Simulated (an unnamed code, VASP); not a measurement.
## ReAu2 (Au-Re-Au stack, (100) layers) in two plane-wave programs

One calculation is typed for both programs; each brings its own data sets. How far apart do they land? The cell is taken from a series of runs on this material, whose earlier steps may have relaxed, scaled, displaced or heated it; both programs get it as it stands.

Method: plane waves, with VASP 6.6.1 beside it; PBE, in the unnamed code.

## 1. Set-up

The cell holds 3 atoms: 2 Au and 1 Re. Cell: a = 2.728 Å, b = 2.728 Å, c = 31.578 Å, α = 90.0°, β = 90.0°, γ = 90.0°. It derives from ReAu2. Vacuum lies along c.

Coordinates:

```
Au Re
1.0
     2.72833    0.00000    0.00000
     0.00000    2.72833    0.00000
     0.00000    0.00000   31.57768
Au Re
2 1
Direct
  0.00000 0.00000 0.16908
  0.00000 0.00000 0.30242
  0.50000 0.50000 0.23575
```

## 2. VASP: zone-centre phonons, PBE

Second derivatives magnify differences that forces hide, and they need a tight electronic threshold.

Lines of VASP's logs that name or quote its potential files are left out.

Input file INCAR:

```
SYSTEM = ReAu2
PREC = Accurate
ENCUT = 600
EDIFF = 1E-08
NELM = 120
ISMEAR = 1
SIGMA = 0.2
LREAL = .FALSE.
ALGO = Normal
GGA = PE
NBANDS = 20
LASPH = .TRUE.
LORBIT = 11
LWAVE = .FALSE.
LCHARG = .FALSE.
ISIF = 2
LDIPOL = .TRUE.
IDIPOL = 3
DIPOL = 0.5 0.5 0.236
LVHAR = .TRUE.
IBRION = 8
GGA_COMPAT = .FALSE.
NELMDL = -8
KPAR = 2
```

Input file POSCAR:

```
ReAu2
1.0
    2.7283325482      0.0000000000      0.0000000000
    0.0000000000      2.7283325482      0.0000000000
    0.0000000000      0.0000000000     31.5776804790
Au Re
2 1
Direct
    0.0000000000      0.0000000000      0.1690811670
    0.0000000000      0.0000000000      0.3024176820
    0.5000000000      0.5000000000      0.2357494245
```

Input file KPOINTS:

```
Automatic mesh
0
Gamma
6 6 1
0 0 0
```

PAW data sets: Au and Re (PBE family, release 64).

Started as:

```console
mpirun -np 2 vasp_std
```

Numbers of over 12 decimals in the logs are rounded to 6 here.

Log:

```text
[banner, memory and clock lines left out]
running    2 mpi-ranks, on    1 nodes
 distrk:  each k-point on    1 cores,    2 groups
 distr:  one band on    1 cores,    1 groups

 POSCAR found type information on POSCAR AuRe
 POSCAR found :  2 types and       3 ions
 LDA part: xc-table for (Slater+PW92), standard interpolation
 POSCAR, INCAR and KPOINTS ok, starting setup
 FFT: planning ... GRIDC
 FFT: planning ... GRID_SOFT
 FFT: planning ... GRID
 WAVECAR not read
 entering main loop
       N       E                     dE             d eps       ncg     rms          rms(c)
DAV:   1     0.172055526835E+03    0.17206E+03   -0.11974E+04   604   0.126E+03
DAV:   2    -0.809052885420E+01   -0.18015E+03   -0.17038E+03   688   0.259E+02
DAV:   3    -0.176442226650E+02   -0.95537E+01   -0.90002E+01   632   0.680E+01
DAV:   4    -0.179277607362E+02   -0.28354E+00   -0.27274E+00   620   0.956E+00
DAV:   5    -0.179370823350E+02   -0.93216E-02   -0.91689E-02   616   0.167E+00
DAV:   6    -0.179374688361E+02   -0.38650E-03   -0.37804E-03   600   0.385E-01
DAV:   7    -0.179374909962E+02   -0.22160E-04   -0.22105E-04   648   0.889E-02
DAV:   8    -0.179374913931E+02   -0.39697E-06   -0.39693E-06   584   0.889E-03    0.257E+01
DAV:   9    -0.166994722397E+02    0.12380E+01   -0.32730E+00   600   0.162E+01    0.124E+01
DAV:  10    -0.166375167452E+02    0.61955E-01   -0.13805E+00   696   0.263E+01    0.311E+00
DAV:  11    -0.167045393979E+02   -0.67023E-01   -0.23411E+00   688   0.348E+01    0.386E+00
DAV:  12    -0.165148697082E+02    0.18967E+00   -0.43154E-01   684   0.151E+01    0.447E-01
DAV:  13    -0.165147310531E+02    0.13866E-03   -0.38568E-02   684   0.281E+00    0.285E-01
DAV:  14    -0.165143431212E+02    0.38793E-03   -0.47784E-03   692   0.116E+00    0.591E-02
[...]
DAV:  21    -0.165143843451E+02   -0.18663E-05   -0.55391E-07   560   0.862E-03    0.718E-04
DAV:  22    -0.165143844323E+02   -0.87116E-07   -0.14026E-07   420   0.117E-03    0.292E-04
DAV:  23    -0.165143847855E+02   -0.35321E-06   -0.37953E-08   360   0.209E-03    0.282E-04
DAV:  24    -0.165143848373E+02   -0.51787E-07   -0.19055E-09   296   0.676E-04    0.190E-04
DAV:  25    -0.165143851055E+02   -0.26822E-06   -0.14698E-08   332   0.112E-03    0.242E-04
DAV:  26    -0.165143851691E+02   -0.63638E-07   -0.13719E-09   328   0.518E-04    0.116E-04
DAV:  27    -0.165143852055E+02   -0.36384E-07   -0.91017E-10   252   0.445E-04    0.998E-05
DAV:  28    -0.165143852121E+02   -0.65484E-08   -0.81199E-12   280   0.460E-04
   1 F= -.16514385E+02 E0= -.16517776E+02  d E =0.101718E-01
 Linear response reoptimize wavefunctions to high precision
DAV:   1    -0.165143852184E+02   -0.63719E-08    0.30327E-11   244   0.267E-04
DAV:   2    -0.165143852185E+02   -0.65484E-10    0.19086E-10   280   0.327E-04
 Linear response DOF=           4
 Linear response progress:
  Degree of freedom:   1/  4
       N       E                     dE             d eps       ncg     rms          rms(c)
RMM:   1    -0.270230986517E+00   -0.27023E+00   -0.22479E-01  1322   0.444E+00
RMM:   2    -0.269879966612E+00    0.35102E-03   -0.57918E-03  1037   0.104E+00    0.929E-02
RMM:   3    -0.269591575470E+00    0.28839E-03   -0.10968E-03  1264   0.239E-01    0.573E-02
RMM:   4    -0.269164399388E+00    0.42718E-03   -0.54048E-04  1264   0.130E-01    0.156E-02
RMM:   5    -0.269164198196E+00    0.20119E-06   -0.10810E-05  1202   0.290E-02    0.918E-03
RMM:   6    -0.269123061084E+00    0.41137E-04   -0.55594E-06  1242   0.156E-02    0.779E-03
RMM:   7    -0.269099015892E+00    0.24045E-04   -0.14827E-06  1246   0.885E-03    0.802E-04
RMM:   8    -0.269089916967E+00    0.90989E-05   -0.94609E-08  1211   0.227E-03    0.434E-04
RMM:   9    -0.269086394286E+00    0.35227E-05   -0.19293E-09  1165   0.965E-04    0.259E-04
RMM:  10    -0.269084501532E+00    0.18928E-05   -0.87051E-10  1220   0.449E-04    0.692E-05
RMM:  11    -0.269084288612E+00    0.21292E-06    0.11168E-08  1276   0.133E-04    0.376E-05
RMM:  12    -0.269084294127E+00   -0.55153E-08   -0.10324E-08  1197   0.498E-05    0.950E-06
 first order change of Fermi-energy  -0.73141E-03
 force on displaced ion       1 direction 1 :  -2.142   0.000  -0.006
 Linear response progress:
  Degree of freedom:   2/  4
       N       E                     dE             d eps       ncg     rms          rms(c)
RMM:   1    -0.104631800968E+01   -0.10463E+01   -0.34530E+00   708   0.172E+01
RMM:   2    -0.432376518004E+00    0.61394E+00   -0.24164E-01   745   0.353E+00    0.110E+00
RMM:   3    -0.630155402448E+00   -0.19778E+00   -0.56258E-01   851   0.403E+00    0.296E+00
RMM:   4    -0.337668788600E+00    0.29249E+00   -0.10212E-01   725   0.242E+00    0.381E-01
RMM:   5    -0.335503042850E+00    0.21657E-02   -0.24044E-02   839   0.720E-01    0.176E-01
RMM:   6    -0.335881453141E+00   -0.37841E-03   -0.10172E-03   767   0.172E-01    0.101E-01
RMM:   7    -0.336674166425E+00   -0.79271E-03   -0.17363E-04   736   0.126E-01    0.419E-02
RMM:   8    -0.336592589897E+00    0.81577E-04   -0.53760E-05   721   0.804E-02    0.985E-03
RMM:   9    -0.336661752113E+00   -0.69162E-04   -0.11554E-05   785   0.200E-02    0.815E-03
RMM:  10    -0.336730734417E+00   -0.68982E-04   -0.68104E-06   794   0.145E-02    0.360E-03
RMM:  11    -0.336813785549E+00   -0.83051E-04   -0.32423E-06   775   0.790E-03    0.177E-03
RMM:  12    -0.336862142521E+00   -0.48357E-04   -0.18724E-06   861   0.366E-03    0.102E-03
RMM:  13    -0.336892266847E+00   -0.30124E-04   -0.24404E-06   833   0.299E-03    0.651E-04
RMM:  14    -0.336899088173E+00   -0.68213E-05   -0.14019E-07   859   0.169E-03    0.266E-04
[...]
RMM:  20    -0.336892985661E+00    0.50097E-07   -0.14497E-07   815   0.251E-05    0.754E-06
RMM:  21    -0.336892740760E+00    0.24490E-06    0.22141E-07   862   0.332E-05    0.370E-06
RMM:  22    -0.336892773313E+00   -0.32553E-07    0.22567E-08   838   0.862E-06    0.168E-06
RMM:  23    -0.336892847612E+00   -0.74299E-07    0.17179E-08   823   0.747E-06    0.286E-06
RMM:  24    -0.336892916605E+00   -0.68993E-07    0.15176E-08   779   0.439E-06    0.257E-06
RMM:  25    -0.336892975065E+00   -0.58461E-07    0.12877E-08   817   0.455E-06    0.104E-06
RMM:  26    -0.336893016493E+00   -0.41428E-07    0.93601E-09   784   0.392E-06    0.245E-07
RMM:  27    -0.336893023957E+00   -0.74639E-08    0.33826E-09   658   0.323E-06    0.128E-07
 first order change of Fermi-energy   0.36311E+00
 force on displaced ion       1 direction 3 :  -0.000   0.000  -7.931
 Linear response progress:
  Degree of freedom:   3/  4
       N       E                     dE             d eps       ncg     rms          rms(c)
RMM:   1    -0.878351059280E-01   -0.87835E-01   -0.39378E+00   724   0.108E+02
RMM:   2    -0.147371084423E+00   -0.59536E-01   -0.63768E-02  1200   0.183E+00    0.122E-01
RMM:   3    -0.147167168943E+00    0.20392E-03   -0.10121E-03  1241   0.223E-01    0.712E-02
RMM:   4    -0.146655383602E+00    0.51179E-03   -0.58266E-04  1241   0.182E-01    0.113E-02
RMM:   5    -0.146683030893E+00   -0.27647E-04   -0.18708E-05  1359   0.358E-02    0.773E-03
RMM:   6    -0.146693119362E+00   -0.10088E-04   -0.33568E-06  1253   0.218E-02    0.171E-03
RMM:   7    -0.146687554805E+00    0.55646E-05   -0.13345E-07  1280   0.639E-03    0.104E-03
RMM:   8    -0.146684412449E+00    0.31424E-05   -0.24164E-07  1238   0.274E-03    0.424E-04
RMM:   9    -0.146681401387E+00    0.30111E-05   -0.39795E-08  1443   0.720E-04    0.932E-05
RMM:  10    -0.146681568686E+00   -0.16730E-06    0.59382E-09  1271   0.381E-04    0.343E-05
RMM:  11    -0.146681493991E+00    0.74695E-07   -0.73478E-08  1368   0.112E-04    0.144E-05
RMM:  12    -0.146681521805E+00   -0.27813E-07   -0.39154E-08  1337   0.353E-05    0.381E-06
RMM:  13    -0.146681505758E+00    0.16047E-07   -0.12945E-08  1338   0.135E-05    0.193E-06
RMM:  14    -0.146681505248E+00    0.51027E-09   -0.57035E-09  1305   0.644E-06    0.524E-07
 first order change of Fermi-energy   0.66978E-03
 force on displaced ion       3 direction 1 :  -4.154   0.000   0.000
 Linear response progress:
  Degree of freedom:   4/  4
       N       E                     dE             d eps       ncg     rms          rms(c)
RMM:   1    -0.265435097866E+00   -0.26544E+00   -0.40716E+00   550   0.105E+02
RMM:   2    -0.249505364988E+00    0.15930E-01   -0.10797E-01   800   0.230E+00    0.696E-01
RMM:   3    -0.364073598292E+00   -0.11457E+00   -0.28885E-01   832   0.296E+00    0.233E+00
RMM:   4    -0.213129252833E+00    0.15094E+00   -0.64844E-02   787   0.161E+00    0.584E-01
RMM:   5    -0.205190108369E+00    0.79391E-02   -0.13192E-02   883   0.576E-01    0.830E-02
RMM:   6    -0.205222521914E+00   -0.32414E-04   -0.68977E-04   881   0.105E-01    0.224E-02
RMM:   7    -0.205286517743E+00   -0.63996E-04   -0.36204E-05   922   0.239E-02    0.853E-03
RMM:   8    -0.205356476754E+00   -0.69959E-04   -0.66783E-06   908   0.142E-02    0.490E-03
RMM:   9    -0.205374670698E+00   -0.18194E-04   -0.12001E-06   890   0.518E-03    0.210E-03
RMM:  10    -0.205396881515E+00   -0.22211E-04   -0.11751E-06   896   0.398E-03    0.107E-03
RMM:  11    -0.205420424029E+00   -0.23543E-04   -0.66829E-07   885   0.312E-03    0.534E-04
RMM:  12    -0.205426833901E+00   -0.64099E-05    0.18854E-08   901   0.107E-03    0.357E-04
RMM:  13    -0.205435844358E+00   -0.90105E-05    0.19506E-06   933   0.123E-03    0.211E-04
RMM:  14    -0.205437801352E+00   -0.19570E-05    0.25078E-06   931   0.556E-04    0.896E-05
[...]
RMM:  19    -0.205434558056E+00    0.42803E-06   -0.16015E-07   949   0.396E-05    0.474E-06
RMM:  20    -0.205434533987E+00    0.24069E-07   -0.17285E-07   918   0.121E-05    0.257E-06
RMM:  21    -0.205434483595E+00    0.50391E-07   -0.15169E-08   916   0.906E-06    0.112E-06
RMM:  22    -0.205434499798E+00   -0.16203E-07   -0.41432E-08   862   0.418E-06    0.105E-06
RMM:  23    -0.205434511631E+00   -0.11833E-07    0.18096E-08   592   0.283E-06    0.946E-07
RMM:  24    -0.205434540240E+00   -0.28608E-07   -0.21286E-08   786   0.313E-06    0.448E-07
RMM:  25    -0.205434559599E+00   -0.19359E-07    0.53933E-09   547   0.277E-06    0.236E-07
RMM:  26    -0.205434566861E+00   -0.72623E-08    0.16246E-09   437   0.262E-06    0.142E-07
 first order change of Fermi-energy   0.20949E+00
 force on displaced ion       3 direction 3 :   0.000   0.000  -5.764
 Linear response finished
```

From OUTCAR (step 2):

```text
ion  position               nearest neighbor table
   1  0.000  0.000  0.169-   3 2.86   3 2.86   3 2.86   3 2.86
   2  0.000  0.000  0.302-   3 2.86   3 2.86   3 2.86   3 2.86
   3  0.500  0.500  0.236-   1 2.86   2 2.86   1 2.86   2 2.86   1 2.86   2 2.86   1 2.86   2 2.86

  LATTYP: Found a simple tetragonal cell.
 ALAT       =     2.7283325482
 C/A-ratio  =    11.5739851800

 Subroutine GETGRP returns: Found 16 space group operations
 (whereof  8 operations were pure point group operations)

The static configuration has the point symmetry C_4v.
 The point group associated with its full space group is D_4h.

 Found     10 irreducible k-points:

   k-points           NKPTS =     10   k-points in BZ     NKDIM =     10   number of bands    NBANDS=     20

   dimension x,y,z NGX =    24 NGY =   24 NGZ =  252
   dimension x,y,z NGXF=    48 NGYF=   48 NGZF=  504

   ENCUT  =  600.0 eV  44.10 Ry    6.64 a.u.   5.45  5.45 63.07*2*pi/ulx,y,z

   NELECT =      29.0000    total number of electrons

 k-points in reciprocal lattice and weights: Automatic mesh
   0.00000000  0.00000000  0.00000000       0.028
   0.16666667  0.00000000  0.00000000       0.111
   0.33333333  0.00000000  0.00000000       0.111
   0.50000000  0.00000000  0.00000000       0.056
   0.16666667  0.16666667  0.00000000       0.111
   0.33333333  0.16666667  0.00000000       0.222
   0.50000000  0.16666667  0.00000000       0.111
   0.33333333  0.33333333  0.00000000       0.111
   0.50000000  0.33333333  0.00000000       0.111
   0.50000000  0.50000000  0.00000000       0.028

 dipolmoment           0.000000      0.000000     -0.000001 electrons x Angstroem

 average (electrostatic) potential at core
       1 -75.8937       2 -75.8938       3 -50.0851

  Total       -0.2251305     -0.2251305      0.7741385      0.0000000      0.0000000      0.0000000
  in kB       -1.5345116     -1.5345116      5.2766027      0.0000000      0.0000000      0.0000000
  external PRESSURE =       0.7358598 kB  Pullay stress =       0.0000000 kB

  energy-cutoff  :      600.00
  volume of cell :      235.06
      direct lattice vectors                 reciprocal lattice vectors
     2.728332548  0.000000000  0.000000000     0.366524235  0.000000000  0.000000000
     0.000000000  2.728332548  0.000000000     0.000000000  0.366524235  0.000000000
     0.000000000  0.000000000 31.577680479     0.000000000  0.000000000  0.031667937

 POSITION                                       TOTAL-FORCE (eV/Angst)
 -----------------------------------------------------------------------------------
      0.00000      0.00000      5.33919        -0.000000     -0.000000     -0.186359
      0.00000      0.00000      9.54965         0.000000     -0.000000      0.186359
      1.36417      1.36417      7.44442        -0.000000      0.000000     -0.000000
 -----------------------------------------------------------------------------------
    total drift:                                0.000000     -0.000000     -0.000038

 Eigenvectors and eigenvalues of the dynamical matrix
 ----------------------------------------------------

   1 f  =    4.695038 THz    29.499795 2PiTHz  156.609618 cm-1    19.417109 meV
             X         Y         Z           dx          dy          dz
      0.000000  0.000000  5.339191    -0.000000   -0.000000    0.549498
      0.000000  0.000000  9.549649    -0.000000   -0.000000    0.549498
      1.364166  1.364166  7.444420     0.000000    0.000000   -0.629368

   2 f  =    2.835014 THz    17.812920 2PiTHz   94.565899 cm-1    11.724672 meV
             X         Y         Z           dx          dy          dz
      0.000000  0.000000  5.339191     0.400987    0.000000   -0.000000
      0.000000  0.000000  9.549649     0.400987    0.000000    0.000000
      1.364166  1.364166  7.444420    -0.823662   -0.000000   -0.000000

   3 f  =    2.835014 THz    17.812920 2PiTHz   94.565899 cm-1    11.724672 meV
             X         Y         Z           dx          dy          dz
      0.000000  0.000000  5.339191    -0.000000    0.400987   -0.000000
      0.000000  0.000000  9.549649    -0.000000    0.400987   -0.000000
      1.364166  1.364166  7.444420     0.000000   -0.823662   -0.000000

   4 f  =    2.671142 THz    16.783281 2PiTHz   89.099711 cm-1    11.046951 meV
             X         Y         Z           dx          dy          dz
      0.000000  0.000000  5.339191    -0.000000   -0.000000   -0.707107
      0.000000  0.000000  9.549649    -0.000000    0.000000    0.707107
      1.364166  1.364166  7.444420     0.000000    0.000000    0.000000

   5 f  =    1.652924 THz    10.385629 2PiTHz   55.135617 cm-1     6.835942 meV
             X         Y         Z           dx          dy          dz
      0.000000  0.000000  5.339191    -0.706315   -0.033453    0.000000
      0.000000  0.000000  9.549649     0.706315    0.033453   -0.000000
      1.364166  1.364166  7.444420     0.000000    0.000000    0.000000

   6 f  =    1.652924 THz    10.385629 2PiTHz   55.135617 cm-1     6.835942 meV
             X         Y         Z           dx          dy          dz
      0.000000  0.000000  5.339191    -0.033453    0.706315   -0.000000
      0.000000  0.000000  9.549649     0.033453   -0.706315    0.000000
      1.364166  1.364166  7.444420    -0.000000    0.000000    0.000000

   7 f/i=    0.001858 THz     0.011673 2PiTHz    0.061969 cm-1     0.007683 meV
             X         Y         Z           dx          dy          dz
      0.000000  0.000000  5.339191    -0.557260   -0.169323   -0.000000
      0.000000  0.000000  9.549649    -0.557260   -0.169323   -0.000000
      1.364166  1.364166  7.444420    -0.542587   -0.164865   -0.000000

   8 f/i=    0.001858 THz     0.011673 2PiTHz    0.061969 cm-1     0.007683 meV
             X         Y         Z           dx          dy          dz
      0.000000  0.000000  5.339191    -0.169323    0.557260    0.000000
      0.000000  0.000000  9.549649    -0.169323    0.557260    0.000000
      1.364166  1.364166  7.444420    -0.164865    0.542587    0.000000

   9 f/i=    1.389578 THz     8.730977 2PiTHz   46.351337 cm-1     5.746831 meV
             X         Y         Z           dx          dy          dz
      0.000000  0.000000  5.339191     0.000000   -0.000000    0.445031
      0.000000  0.000000  9.549649     0.000000   -0.000000    0.445031
      1.364166  1.364166  7.444420     0.000000   -0.000000    0.777107

 ELASTIC MODULI CONTR FROM IONIC RELAXATION (kBar)
 Direction    XX          YY          ZZ          XY          YZ          ZX
 --------------------------------------------------------------------------------
 XX        -101.0124   -101.0124   -135.2333      0.0000      0.0000      0.0000
 YY        -101.0124   -101.0124   -135.2333      0.0000      0.0000      0.0000
 ZZ        -135.2333   -135.2333   -181.0475      0.0000      0.0000      0.0000
 XY           0.0000      0.0000      0.0000      0.0000      0.0000      0.0000
 YZ           0.0000      0.0000      0.0000      0.0000    -60.2136      0.0000
 ZX           0.0000      0.0000      0.0000      0.0000      0.0000    -72.5043
 --------------------------------------------------------------------------------

 vacuum level on the upper side and lower side of the slab         3.014         3.014
```

This run has no spin polarisation. Its electron count is odd, so without a moment it is a metal by construction. Energies printed during the response cycles are not total energies of the cell. The data set Re keeps the semicore shell frozen, which is cheaper and a little less accurate.

## A fault in the set-up: the dipole correction in a response run

The input of VASP's phonon run in step 2 combines linear response (IBRION = 8) with the dipole correction (LDIPOL). VASP doesn't warn of that, but in this version the combination can spoil the modes that move atoms along the normal. The modes show it: a free slab can be moved in any direction at no cost, so three of them must be zero, yet only two lie within 10 cm⁻¹ of zero.

The rerun leaves the dipole correction out. Changes to INCAR:

```diff
-LDIPOL = .TRUE.
-IDIPOL = 3
-DIPOL = 0.5 0.5 0.236
-LVHAR = .TRUE.
-KPAR = 2
+KPAR = 4
```

KPAR shares the k points among the ranks. Before and after:

| run | LDIPOL |
| --- | --- |
| first run | on |
| rerun | off |
| finite displacements | on |

The modes in cm⁻¹, with imaginary ones negative and each column sorted, so that a row need not be the same vibration throughout:

| no. | first run | rerun | finite displacements |
| --- | --- | --- | --- |
| 1 | -46.4 | -0.1 | 0.0 |
| 2 | -0.1 | -0.1 | 0.0 |
| 3 | -0.1 | 0.0 | 0.0 |
| 4 | 55.1 | 55.1 | 55.0 |
| 5 | 55.1 | 55.1 | 55.0 |
| 6 | 89.1 | 90.0 | 90.0 |
| 7 | 94.6 | 94.6 | 94.6 |
| 8 | 94.6 | 94.6 | 94.6 |
| 9 | 156.6 | 141.1 | 141.5 |

Finite displacements (IBRION = 6) are an independent check, and do work with the dipole correction. Row by row, the rerun and that check differ by at most 0.4 cm⁻¹. The first run was on 2 MPI ranks of Intel Xeon Platinum 8488C (Sapphire Rapids), shared host. The new runs used another build of VASP 6.6.1, on 4 MPI ranks of AMD EPYC (Zen 3) in a virtual machine, shared host.

Row by row, the first run and the rerun differ most at no. 1 (-46.4 against -0.1 cm⁻¹) and no. 9 (156.6 against 141.1 cm⁻¹). The new values replace the first ones. The other numbers above are still those of the first settings.

(Continued in part 2 of 2.)

[Lines on the potential files, build, host, timing and source positions are cut from VASP's logs without a mark.]

[Logs are printed without paths, hosts, clocks, repeated set-up lines and the standing remarks that a program may print on its own settings, such as how far it seeks lower states.]

[Hosts, paths, dates, database ids (printed as entryN), source tags and the programs' standing remarks are cut or masked in the printed files.]

[VASP runs that did not converge can be left out without a line of their own.]
